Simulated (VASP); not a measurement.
# Ir4Pt (P-3m1) in VASP: a series of runs

Ir4Pt is run at these levels: PBE; tasks: single point, relaxation of shape and atoms at fixed volume.

Everything below comes from runs of VASP 6.6.1. Logs are shortened: lines on timing, memory, paths and dates and some standing lists are left out, and cuts for length are marked.

**1. The cell of the first run**

Symmetry: P-3m1, No. 164, trigonal system. Conventional cell: a = 2.844 Å, b = 2.844 Å, c = 11.577 Å, α = 90.00°, β = 90.00°, γ = 120.00°. Within 3.6 Å of Ir (site symmetry 3m) lie 9 Ir at 2.77 to 2.84 Å and 3 Pt at 2.91 Å. Within 3.6 Å of Ir (site symmetry 3m) lie 12 Ir at 2.77 to 2.84 Å. Within 3.7 Å of Pt (site symmetry -3m) lie 6 Pt at 2.84 Å and 6 Ir at 2.91 Å.

**2. Single point, PBE (16.22 Å³/atom)**

File INCAR:

```
PREC = Accurate
ENCUT = 520
EDIFF = 1E-7
ISMEAR = 0
SIGMA = 0.1
LREAL = F
LASPH = T
NELM = 80
ALGO = Fast
ISIF = 2
LWAVE = F
LCHARG = F
GGA = PE
NBANDS = 31
```

File KPOINTS:

```
Automatic mesh
0
Gamma
  12 12 4
```

File POSCAR:

```
Ir4Pt
1.0
    2.8440207304      0.0000000000      0.0000000000
   -1.4220103652      2.4629942015      0.0000000000
    0.0000000000      0.0000000000     11.5774140425
Ir Pt
4 1
Direct
    0.3333333333      0.6666666667      0.7926455243
    0.3333333333      0.6666666667      0.3998737387
    0.6666666667      0.3333333333      0.2073544757
    0.6666666667      0.3333333333      0.6001262613
    0.0000000000      0.0000000000      0.0000000000
```

Potentials or basis: VASP PAW PBE potentials, release 64 (Ir, Pt).

Started as:

```bash
> cat potpaw_PBE.64/Ir/POTCAR potpaw_PBE.64/Pt/POTCAR > POTCAR
> mpirun -np 1 vasp_std > vasp.out
```

OUTCAR:

```text
PREC = Accurate
   ENCUT = 520
   EDIFF = 1E-7
   ISMEAR = 0
   LREAL = F
   LASPH = T
   NELM = 80
   ISIF = 2
   GGA = PE

 ion  position               nearest neighbor table
   1  0.333  0.667  0.793-   4 2.77   4 2.77   4 2.77   5 2.91   5 2.91   5 2.91
   2  0.333  0.667  0.400-   3 2.77   3 2.77   3 2.77   4 2.84   4 2.84   4 2.84
   3  0.667  0.333  0.207-   2 2.77   2 2.77   2 2.77   5 2.91   5 2.91   5 2.91
   4  0.667  0.333  0.600-   1 2.77   1 2.77   1 2.77   2 2.84   2 2.84   2 2.84
   5  0.000  0.000  0.000-   1 2.91   3 2.91   3 2.91   1 2.91   3 2.91   1 2.91

  LATTYP: Found a hexagonal cell.
 ALAT       =     2.8440207304
 C/A-ratio  =     4.0707910174

  Lattice vectors:

 A1 = (   2.8440207304,   0.0000000000,   0.0000000000)
 A2 = (  -1.4220103652,   2.4629942015,   0.0000000000)
 A3 = (   0.0000000000,   0.0000000000,  11.5774140425)

Analysis of symmetry for initial positions (statically):
=====================================================================
 Subroutine PRICEL returns:
 Original cell was already a primitive cell.

 Routine SETGRP: Setting up the symmetry group for a
 hexagonal supercell.

 Subroutine GETGRP returns: Found 12 space group operations
 (whereof 12 operations were pure point group operations)
 out of a pool of 24 trial point group operations.

The static configuration has the point symmetry D_3d.

Analysis of symmetry for dynamics (positions and initial velocities):
=====================================================================
 Subroutine PRICEL returns:
 Original cell was already a primitive cell.

 Routine SETGRP: Setting up the symmetry group for a
 hexagonal supercell.

 Subroutine GETGRP returns: Found 12 space group operations
 (whereof 12 operations were pure point group operations)
 out of a pool of 24 trial point group operations.

The dynamic configuration has the point symmetry D_3d.

 Subroutine INISYM returns: Found 12 space group operations
 (whereof 12 operations are pure point group operations),
 and found     1 'primitive' translations

----------------------------------------------------------------------------------------

                                     Primitive cell

  volume of cell :      81.0975

[... 88 lines left out ...]
   ISPIN  =      1    spin polarized calculation?
   LNONCOLLINEAR =      F non collinear calculations
   LSORBIT =      F    spin-orbit coupling
   LASPH  =      T    aspherical Exc in radial PAW
   ENCUT  =  520.0 eV  38.22 Ry    6.18 a.u.   5.29  5.29 21.53*2*pi/ulx,y,z
   NELM   =     80;   NELMIN=  2; NELMDL= -5     # of ELM steps
   EDIFF  = 0.1E-06   stopping-criterion for ELM
   LREAL  =      F    real-space projection
   EDIFFG = 0.1E-05   stopping-criterion for IOM
   NSW    =      0    number of steps for IOM
   IBRION =     -1    ionic relax: 0-MD 1-quasi-New 2-CG
   NFREE  =      0    steps in history (QN), initial steepest desc. (CG)
   ISIF   =      2    stress and relaxation
   ISYM   =      2    0-nonsym 1-usesym 2-fastsym
   POTIM  = 0.5000    time-step for ionic-motion
   TEBEG  =    0.0;   TEEND  =   0.0 temperature during run
   PSTRESS=    0.0 pullay stress
   NELECT =      46.0000    total number of electrons
   NUPDOWN=      -1.0000    fix difference up-down
   EMIN   =  10.00;   EMAX   =-10.00  energy-range for DOS
   EFERMI =   0.00;   METHOD = LEGACY
   ISMEAR =     0;   SIGMA  =   0.10  broadening in eV -4-tet -1-fermi 0-gaus
   EFERMI_NEDOS =   21; number of points for ismear=-14 and -15
   IALGO  =     68    algorithm
   IMIX   =      4    mixing-type and parameters
     AMIX     =   0.40;   BMIX     =  1.00
     AMIX_MAG =   1.60;   BMIX_MAG =  1.00
  volume/ion in A,a.u.               =      16.22       109.45
  Fermi-wavevector in a.u.,A,eV,Ry     =   1.355163  2.560887 24.986647  1.836467
  Thomas-Fermi vector in A             =   2.482274
   LORBIT       =      0    0 simple, 1 ext, 2 COOP (PROOUT), +10 PAW based schemes
   GGA     = PE    functional components
   LHFCALC =     F    Hartree Fock is set to
   AEXX    =    0.0000 exact exchange contribution
   IVDW    =     0    specifies the selected vdW correction
   LEPSILON=     F    determine dielectric tensor
   LRPA    =     F    only Hartree local field effects (RPA)
 non-spin polarized calculation
 RMM-DIIS sequential band-by-band and
 Gauss-broadening in eV      SIGMA  =   0.10
  energy-cutoff  :      520.00
  volume of cell :       81.10
 maximum number of plane-waves:      2210
 NGX is ok and might be reduce to    24

 number of electron      45.9999998 magnetization

 Free energy of the ion-electron system (eV)
  ---------------------------------------------------
  ext. energy  EPLUGINS =         0.00000000
  ---------------------------------------------------
  free energy    TOTEN  =       -40.63145548 eV

  energy without entropy =      -40.59142261  energy(sigma->0) =      -40.61143904

 E-fermi :   8.6048     XC(G=0): -13.1552

 val. band max:        8.5993415210   @ k =   0.4167   0.0833   0.0000
 cond. band min:       8.6052349355   @ k =   0.1667   0.0833   0.2500
 fundamental gap:      0.0058934145
 Fermi energy:         8.6048031790

 k-point     1 :       0.0000    0.0000    0.0000
  band No.  band energies     occupation
      1      -1.1650      2.00000
      2       0.1862      2.00000
      3       0.3983      2.00000
      4       1.6814      2.00000
      5       1.8747      2.00000
      6       4.6980      2.00000
[... 805 lines left out ...]
     30      11.3839      0.00000
     31      14.8519      0.00000

 [... further k-points ...]
[... 5 lines left out ...]
  --------------------------------------------------------------------------------------
  -------------------------------------------------------------------------------------
  Total      -11.9515839    -11.9515839    -11.9345470     -0.0000000      0.0000000      0.0000000
  in kB     -236.1175861   -236.1175861   -235.7810029     -0.0000000      0.0000000      0.0000000
  external PRESSURE =    -236.0053917 kB  Pullay stress =       0.0000000 kB

 VOLUME and BASIS-vectors are now :
 -----------------------------------------------------------------------------
  energy-cutoff  :      520.00
  volume of cell :       81.10
      direct lattice vectors                 reciprocal lattice vectors
     2.844020730  0.000000000  0.000000000     0.351614877  0.203004944  0.000000000
    -1.422010365  2.462994201  0.000000000     0.000000000  0.406009888  0.000000000
     0.000000000  0.000000000 11.577414042     0.000000000  0.000000000  0.086375074

 POSITION                                       TOTAL-FORCE (eV/Angst)
 -----------------------------------------------------------------------------------
     -0.00000      1.64200      9.17679         0.000000     -0.000000      0.023752
     -0.00000      1.64200      4.62950        -0.000000      0.000000      0.007386
      1.42201      0.82100      2.40063        -0.000000      0.000000     -0.023752
      1.42201      0.82100      6.94791         0.000000      0.000000     -0.007386
      0.00000      0.00000      0.00000        -0.000000      0.000000      0.000000
 -----------------------------------------------------------------------------------
    total drift:                               -0.000000      0.000000     -0.000000

  FREE ENERGIE OF THE ION-ELECTRON SYSTEM (eV)
  ---------------------------------------------------
  free  energy   TOTEN  =       -40.6314554761 eV

  energy  without entropy=      -40.5914226091  energy(sigma->0) =      -40.61143904
```

OSZICAR:

```text
N       E                     dE             d eps       ncg     rms          rms(c)
DAV:   1     0.449803101806E+03    0.44980E+03   -0.20476E+04  4278   0.145E+03
DAV:   2    -0.157671571138E+02   -0.46557E+03   -0.43694E+03  4369   0.423E+02
DAV:   3    -0.425956457496E+02   -0.26828E+02   -0.23999E+02  5250   0.102E+02
[... 13 lines left out ...]
RMM:  17    -0.406314566213E+02   -0.24274E-05   -0.20729E-05  5339   0.222E-02    0.207E-02
RMM:  18    -0.406314567107E+02   -0.89387E-07   -0.57824E-06  4649   0.128E-02    0.143E-02
RMM:  19    -0.406314558029E+02    0.90779E-06   -0.11993E-06  4478   0.612E-03    0.592E-03
RMM:  20    -0.406314555633E+02    0.23958E-06   -0.21712E-07  2914   0.244E-03    0.292E-03
RMM:  21    -0.406314554761E+02    0.87229E-07   -0.59580E-08  2421   0.151E-03
   1 F= -.40631455E+02 E0= -.40611439E+02  d E =-.400329E-01
```

stdout:

```text
POSCAR found type information on POSCAR IrPt
 POSCAR found :  2 types and       5 ions
 scaLAPACK will be used
 LDA part: xc-table for (Slater+PW92), standard interpolation
 POSCAR, INCAR and KPOINTS ok, starting setup
 FFT: planning ... GRIDC
 FFT: planning ... GRID_SOFT
 FFT: planning ... GRID
 WAVECAR not read
 entering main loop
```

Run time: 1.8 min. Hardware: 1 thread of Intel Xeon 6975P-C (Granite Rapids), shared host; peak memory 0.33 GiB.

Results:

```yaml
Free_energy: -40.6315 eV
Pressure: -23.6 GPa
Largest_force: 0.024 eV/Å
Band_gap_on_the_k_mesh: zero (bands 23 and 24 overlap by 2.23 eV)
```

Forces in eV/Å, atoms in the order of the input:
```
Ir   0.000  0.000  0.024
Ir   0.000  0.000  0.007
Ir   0.000  0.000 -0.024
Ir   0.000  0.000 -0.007
Pt   0.000  0.000  0.000
```

Caveat: the cell stands under tension; spin-orbit coupling is left out, which moves the levels of the heavy elements.

**3. Single point, PBE**

This run uses another cell than the first one: it holds 10 atoms, not 5.

File INCAR:

```
SYSTEM = Ir4Pt
ALGO = Fast
EDIFF = 1E-6
ENCUT = 520
GGA = PE
ISIF = 2
ISMEAR = 0
LASPH = .True.
LCHARG = .True.
LELF = .True.
LREAL = .False.
LVHAR = .True.
LWAVE = .False.
NBANDS = 57
NELM = 100
PREC = Accurate
SIGMA = 0.2
```

File KPOINTS:

```
k-points
0
Gamma
  12 12 1
  0 0 0
```

File POSCAR:

```
Ir4Pt
1.0
    2.7564803803      0.0000000000      0.0000000000
   -1.3782401902      2.3871820344      0.0000000000
    0.0000000000      0.0000000000     22.4080765670
Ir Pt
8 2
Direct
    0.3333333333      0.6666666667      0.3978804166
    0.3333333333      0.6666666667      0.8978804166
    0.3333333333      0.6666666667      0.1998983129
    0.3333333333      0.6666666667      0.6998983129
    0.6666666667      0.3333333333      0.1021195834
    0.6666666667      0.3333333333      0.6021195834
    0.6666666667      0.3333333333      0.3001016871
    0.6666666667      0.3333333333      0.8001016871
    1.0000000000      0.0000000000      0.0000000000
    1.0000000000      0.0000000000      0.5000000000
```

Potentials or basis: VASP PAW PBE potentials, release 64 (Ir, Pt).

Started as:

```bash
> cat potpaw_PBE.64/Ir/POTCAR potpaw_PBE.64/Pt/POTCAR > POTCAR
> mpirun -np 1 vasp_std > vasp.out
```

It took 2 min on 1 thread of Intel Xeon 6975P-C (Granite Rapids), shared host; peak memory 0.37 GiB.

Results (log left out):

```yaml
Free_energy: -82.5691 eV
Pressure: 0.4 GPa
Largest_force: 0.041 eV/Å
Band_gap_on_the_k_mesh: zero (bands 46 and 47 overlap by 2.46 eV)
```

Forces in eV/Å, atoms in the order of the input:
```
Ir   0.000  0.000  0.041
Ir   0.000  0.000  0.041
Ir   0.000  0.000 -0.008
Ir   0.000  0.000 -0.008
Ir   0.000  0.000 -0.041
Ir   0.000  0.000 -0.041
Ir   0.000  0.000  0.008
Ir   0.000  0.000  0.008
Pt   0.000  0.000  0.000
Pt   0.000  0.000  0.000
```

Stress tensor (GPa, compression positive):
```
0.22 0.00 0.00
0.00 0.22 0.00
0.00 0.00 0.80
```

Levels at points of the mesh, in eV from the Fermi level:
| k point | band 42 | band 43 | band 44 | band 45 | band 46 | band 47 |
| --- | --- | --- | --- | --- | --- | --- |
| (0.00, 0.00, 0.00) | -1.70 | -1.70 | -1.64 | -1.64 | -1.58 | -1.58 |
| (0.50, 0.00, 0.00) | 0.71 | 0.71 | 0.72 | 0.73 | 0.88 | 0.90 |

Caveat: the highest band isn't always empty, so the run may have too few bands; spin-orbit coupling is left out, which moves the levels of the heavy elements.

**4. Relaxation of shape and atoms at fixed volume, PBE (13.86 Å³/atom)**

This run uses another cell than the first one, of 13.86 Å³/atom.

File INCAR:

```
SYSTEM = Ir4Pt
  ALGO = Fast
  EDIFF = 1E-6
  EDIFFG = -0.01
  ENCUT = 600
  GGA = PE
  IBRION = 2
  ISIF = 4
  ISMEAR = 0
  LASPH = .True.
  LCHARG = .False.
  LREAL = .False.
  LWAVE = .False.
  NELM = 100
  NSW = 50
  PREC = Accurate
  SIGMA = 0.1
```

File KPOINTS:

```
k-points
0
Gamma
  12 12 4
  0 0 0
```

File POSCAR:

```
Ir4Pt
1.0
    2.7002503890      0.0000000000      0.0000000000
   -1.3501251945      2.3384854335      0.0000000000
    0.0000000000      0.0000000000     10.9749910413
Ir Pt
4 1
Direct
    0.3333333333      0.6666666667      0.7963273500
    0.3333333333      0.6666666667      0.3997798588
    0.6666666667      0.3333333333      0.2036726500
    0.6666666667      0.3333333333      0.6002201412
    0.0000000000      0.0000000000      0.0000000000
```

Started as:

```bash
> cat potpaw_PBE.64/Ir/POTCAR potpaw_PBE.64/Pt/POTCAR > POTCAR
> mpirun -np 1 vasp_std > vasp.out
```

Run time: 5.3 min. Hardware: 1 thread of Intel Xeon 6975P-C (Granite Rapids), shared host; peak memory 0.33 GiB.

The run converged. Its results:

- Free energy: -40.9122 eV
- Energy gained by relaxing: 0.8 meV/atom
- Ionic steps: 9
- Pressure after relaxing: 24.0 GPa

Forces on the atoms (eV/Å):
```
Ir   0.000  0.000  0.002
Ir   0.000  0.000 -0.003
Ir   0.000  0.000 -0.002
Ir   0.000  0.000  0.003
Pt   0.000  0.000  0.000
```

The path:
```
step  energy change (eV)  largest force (eV/Å)  pressure (GPa)  volume (Å³)
   1              0.0000                0.1324           24.11        69.30
   2             -0.0038                0.0594           23.99        69.30
   3             -0.0038                0.0554           24.00        69.30
   4             -0.0039                0.0384           24.01        69.30
   5             -0.0040                0.0129           23.98        69.30
   6             -0.0040                0.0200           23.98        69.30
   7             -0.0040                0.0178           24.00        69.30
   8             -0.0041                0.0102           23.99        69.30
   9             -0.0041                0.0030           24.00        69.30
```

Final structure:
```
CELL_PARAMETERS angstrom
2.70017 0.00000 0.00000
-1.35009 2.33842 0.00000
0.00000 0.00000 10.97563
ATOMIC_POSITIONS crystal
Ir 0.33333 0.66667 0.79699
Ir 0.33333 0.66667 0.39974
Ir 0.66667 0.33333 0.20301
Ir 0.66667 0.33333 0.60026
Pt 0.00000 0.00000 0.00000
```

Levels at points of the mesh, in eV from the Fermi level:
| k point | band 19 | band 20 | band 21 | band 22 | band 23 | band 24 | band 25 | band 26 |
| --- | --- | --- | --- | --- | --- | --- | --- | --- |
| (0.00, 0.00, 0.00) | -2.32 | -2.29 | -1.87 | -1.87 | -1.77 | -1.77 | -1.06 | -1.06 |
| (0.50, 0.00, 0.00) | -0.02 | -0.01 | 0.69 | 0.80 | 0.81 | 1.01 | 1.21 | 1.32 |
| (0.00, 0.00, 0.50) | -3.46 | -1.99 | -1.99 | -1.83 | -1.83 | -0.87 | -0.72 | -0.72 |
| (0.50, 0.00, 0.50) | 0.06 | 0.30 | 0.62 | 0.81 | 0.99 | 1.08 | 1.24 | 1.26 |

Caveat: the highest band isn't always empty, so the run may have too few bands; spin-orbit coupling is left out, which moves the levels of the heavy elements.

**5. Overview**

```tsv
task	cell	k mesh	cutoff (eV)	smearing	gap on the mesh (eV)	pressure (GPa)	largest force (eV/Å)
single point	a = 2.844, b = 2.844, c = 11.577 Å, angles 90.0, 90.0, 120.0°, 5 atoms, atomic positions A	12 × 12 × 4	520	gaussian 0.1 eV	none	-23.6	0.02
single point	a = 2.756, b = 2.756, c = 22.408 Å, angles 90.0, 90.0, 120.0°, 10 atoms, atomic positions B	12 × 12 × 1	520	gaussian 0.2 eV	none	0.4	0.04
relaxation of shape and atoms at fixed volume	relaxed from a = 2.700, b = 2.700, c = 10.975 Å, angles 90.0, 90.0, 120.0°, 5 atoms, atomic positions C	12 × 12 × 4	600	gaussian 0.1 eV	-	24.0	-
```

Alike in all rows: level PBE; potentials or basis VASP PAW PBE potentials, release 64 (Ir, Pt); no spin polarisation.

Caveats: spin-orbit coupling is left out, which moves the levels of the heavy elements; the highest band isn't always empty, so the run may have too few bands (at least some runs); the cell stands under tension (at least some runs).

Total energies depend on the potentials used, so only differences within one code and one set of settings carry meaning.

The gap in the log of VASP goes by the Fermi energy; the results here count the filled bands.

A second look at the settings:

There is a warning in the output of one of the VASP runs behind these results (Ir4Pt, PBE, 12×12×4 mesh):

```
Your highest band is occupied at some k-points! Unless you are
performing a calculation for an insulator or semiconductor, without
unoccupied bands, you have included TOO FEW BANDS!! Please increase
the parameter NBANDS in file INCAR to ensure that the highest band
is unoccupied at all k-points. It is always recommended to include
a few unoccupied bands to accelerate the convergence of
molecular-dynamics runs (even for insulators or semiconductors),
since the presence of unoccupied bands improves wavefunction
prediction and helps to suppress 'band-crossings'.
```

With 27 bands the highest one wasn't always empty. A run without an empty band can't tell whether further states should be occupied, and if they should, its results are off.

The run was repeated with this line in the INCAR, and nothing else changed:

```
NBANDS = 38
```

The warning no longer appears.

|  | first run | second run |
| --- | --- | --- |
| energy per atom, σ → 0 (eV) | -8.1795 | -8.1797 |
| volume per atom, which ISIF = 4 holds fixed (Å³) | 13.86 | 13.86 |
| relaxed length of the first cell vector (Å) | 2.700 | 2.700 |
| relaxed length of the third cell vector (Å) | 10.976 | 10.977 |

Here the values hardly move, which could only be known by checking. The table's cell vectors are those of the input file, which needn't be the axes named or drawn above.

Both runs used VASP 6.6.1, the later one in a build with local bug fixes. The second took 7.5 min on one core of an Intel Xeon 6975P-C, on a shared host.
